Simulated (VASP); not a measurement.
Here is a VASP 6.6.1 calculation.

File INCAR:

```
ALGO     = Normal         # electronic algorithm
DIPOL    = 0.5 0.5 0.500
EDIFF    = 1E-6           # SCF threshold, eV
EDIFFG   = -0.005         # ionic threshold
ENCUT    = 600            # plane-wave cutoff, eV
GGA      = PE             # functional
IBRION   = 2              # ionic algorithm
IDIPOL   = 3            
ISIF     = 3              # what is computed and relaxed
ISMEAR   = -1             # smearing method
LASPH    = T              # aspherical terms in the spheres
LCHARG   = F              # write CHGCAR
LDIPOL   = T            
LREAL    = F              # projectors in reciprocal space
LWAVE    = F              # write WAVECAR
NELM     = 80             # most SCF steps
NSW      = 80             # ionic steps
PREC     = Accurate       # precision mode
SIGMA    = 0.02           # smearing width, eV
```

File KPOINTS:

```
k-points
0
Gamma
  6 6 1
```

The input POSCAR:

```
SrCl2
1.0
    4.2104093400      0.0000000000      0.0000000000
   -2.1052046700      3.6463214488      0.0000000000
    0.0000000000      0.0000000000     18.0000000000
Sr Cl
1 2
Direct
    0.0000000000      0.0000000000      0.5000000000
    0.3333333333      0.6666666667      0.5950471905
    0.6666666667      0.3333333333      0.4049528095
```

Potentials or basis: VASP PAW PBE potentials, release 64 (Sr_sv, Cl).

The run is started by

```console
$ cat potpaw_PBE.64/Sr_sv/POTCAR potpaw_PBE.64/Cl/POTCAR > POTCAR
$ mpirun -np 1 vasp_std > vasp.out
```

(1) What does it give for the relaxed cell?

(2) Predict the band gap on the k mesh.

(3) What does it give for the space group after relaxing (to 0.05 Å)?

## Answers

(1) a = 4.457 Å, b = 4.457 Å, c = 15.813 Å, α = 90.00°, β = 90.00°, γ = 120.00°.

(2) 5.76 eV, indirect (least direct gap 5.84 eV).

(3) P-3m1 (No. 164).

The PBE cell relaxation behind this (3 atoms in its input) took 4.1 min on one MPI rank of Intel Xeon 6975P-C (Granite Rapids). The host was shared, so the time is rough.

Checking the settings:

There is a fault in the input of the VASP run above. ISIF = 3 relaxes the whole cell, including the vector across the vacuum. That length has no physical value to relax to, so the relaxed volume means nothing, and if the vacuum shrinks the periodic images begin to interact. Only the in-plane vectors should relax.

The run was repeated with this line in the INCAR, all else as before:

```
LATTICE_CONSTRAINTS = .TRUE. .TRUE. .FALSE.
```

|  | first run | second run |
| --- | --- | --- |
| length of the vector across the vacuum (Å) | 15.813 | 18.000 |
| relaxed length of the first cell vector (Å) | 4.457 | 4.454 |
| relaxed length of the second cell vector (Å) | 4.457 | 4.454 |
| gap on the k mesh (eV) | 5.76 | 5.77 |

The first run's third vector and volume are artefacts of the relaxation. The in-plane vectors differ by up to 0.003 Å between the runs.

Both runs used VASP 6.6.1, the later one in a build with local bug fixes that don't change this comparison. The second took 8.2 min on one core of an Intel Xeon Platinum 8375C, on a shared host.
